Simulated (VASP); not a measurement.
Wanted: the native input for a VASP 6.6.1 run.

- Task: single point
- Functional: LDA
- Potentials or basis: VASP PAW LDA potentials, release 64 (Sb)
- Cutoff: 400 eV
- k mesh: 15 × 15 × 1
- Occupations: fermi-dirac, width 0.02 eV
- Spin: no spin polarisation
- Dipole correction: yes
- Further INCAR settings: ALGO = Normal; EDIFF = 1e-06; NBANDS = 42; NELMDL = -8

The structure of Sb lies in POSCAR:

```
Sb
1.0
    2.3712425216     -2.3712425216      0.0000000000
    2.3712425216      2.3712425216      0.0000000000
    0.0000000000      0.0000000000     41.0836677376
Sb
12
Direct
    0.0000000000      0.0000000000      0.1825542950
    0.5000000000      0.5000000000      0.2402716959
    0.0000000000      0.0000000000      0.2979890968
    0.5000000000      0.5000000000      0.3557064977
    0.0000000000      0.0000000000      0.4134238986
    0.5000000000      0.5000000000      0.4711412995
    0.0000000000      0.0000000000      0.5288587005
    0.5000000000      0.5000000000      0.5865761014
    0.0000000000      0.0000000000      0.6442935023
    0.5000000000      0.5000000000      0.7020109032
    0.0000000000      0.0000000000      0.7597283041
    0.5000000000      0.5000000000      0.8174457050
```

The input as run:

INCAR

```
SYSTEM = Sb
PREC = Accurate
ENCUT = 400
EDIFF = 1E-6
ISMEAR = -1
SIGMA = 0.02
LREAL = .FALSE.
LASPH = .TRUE.
NELM = 120
ALGO = Normal
ISIF = 2
LWAVE = .FALSE.
LCHARG = .TRUE.
LDIPOL = .TRUE.
IDIPOL = 3
DIPOL = 0.5 0.5 0.500
LELF = .TRUE.
LVHAR = .TRUE.
LVACPOTAV = .TRUE.
NBANDS = 42
GGA_COMPAT = .FALSE.
NELMDL = -8
```

KPOINTS

```
regular mesh
0
G
  15 15 1
  0 0 0
```

Potentials or basis: VASP PAW LDA potentials, release 64 (Sb).

Command:

```bash
$ cat potpaw_LDA.64/Sb/POTCAR > POTCAR
$ mpirun -np 1 vasp_std > vasp.out
```

Results of the run:

* Largest force: 0.407 eV/Å

Caveat: the highest band isn't always empty, so the run may have too few bands.

Run time: 34 min on 1 thread of Intel Xeon 8259CL (shared host), peak memory 0.5 GiB.

A second look at the settings:

There is a warning in the output of the VASP run above:

```
Your highest band is occupied at some k-points! Unless you are
performing a calculation for an insulator or semiconductor, without
unoccupied bands, you have included TOO FEW BANDS!! Please increase
the parameter NBANDS in file INCAR to ensure that the highest band
is unoccupied at all k-points. It is always recommended to include
a few unoccupied bands to accelerate the convergence of
molecular-dynamics runs (even for insulators or semiconductors),
since the presence of unoccupied bands improves wavefunction
prediction and helps to suppress 'band-crossings'.
```

With 42 bands the highest one wasn't always empty. A run without an empty band can't tell whether further states should be occupied, and if they should, its results are off.

The run was repeated with this line in the INCAR, and nothing else changed:

```
NBANDS = 59
```

The warning no longer appears.

|  | first run | second run |
| --- | --- | --- |
| largest force on an atom (eV/Å) | 0.407 | 0.410 |

Here the values hardly move, which could only be known by checking.

Both runs used VASP 6.6.1, the later one in a build with local bug fixes. The second took 8.4 min on one core of an Intel Xeon 6975P-C, on a shared host.
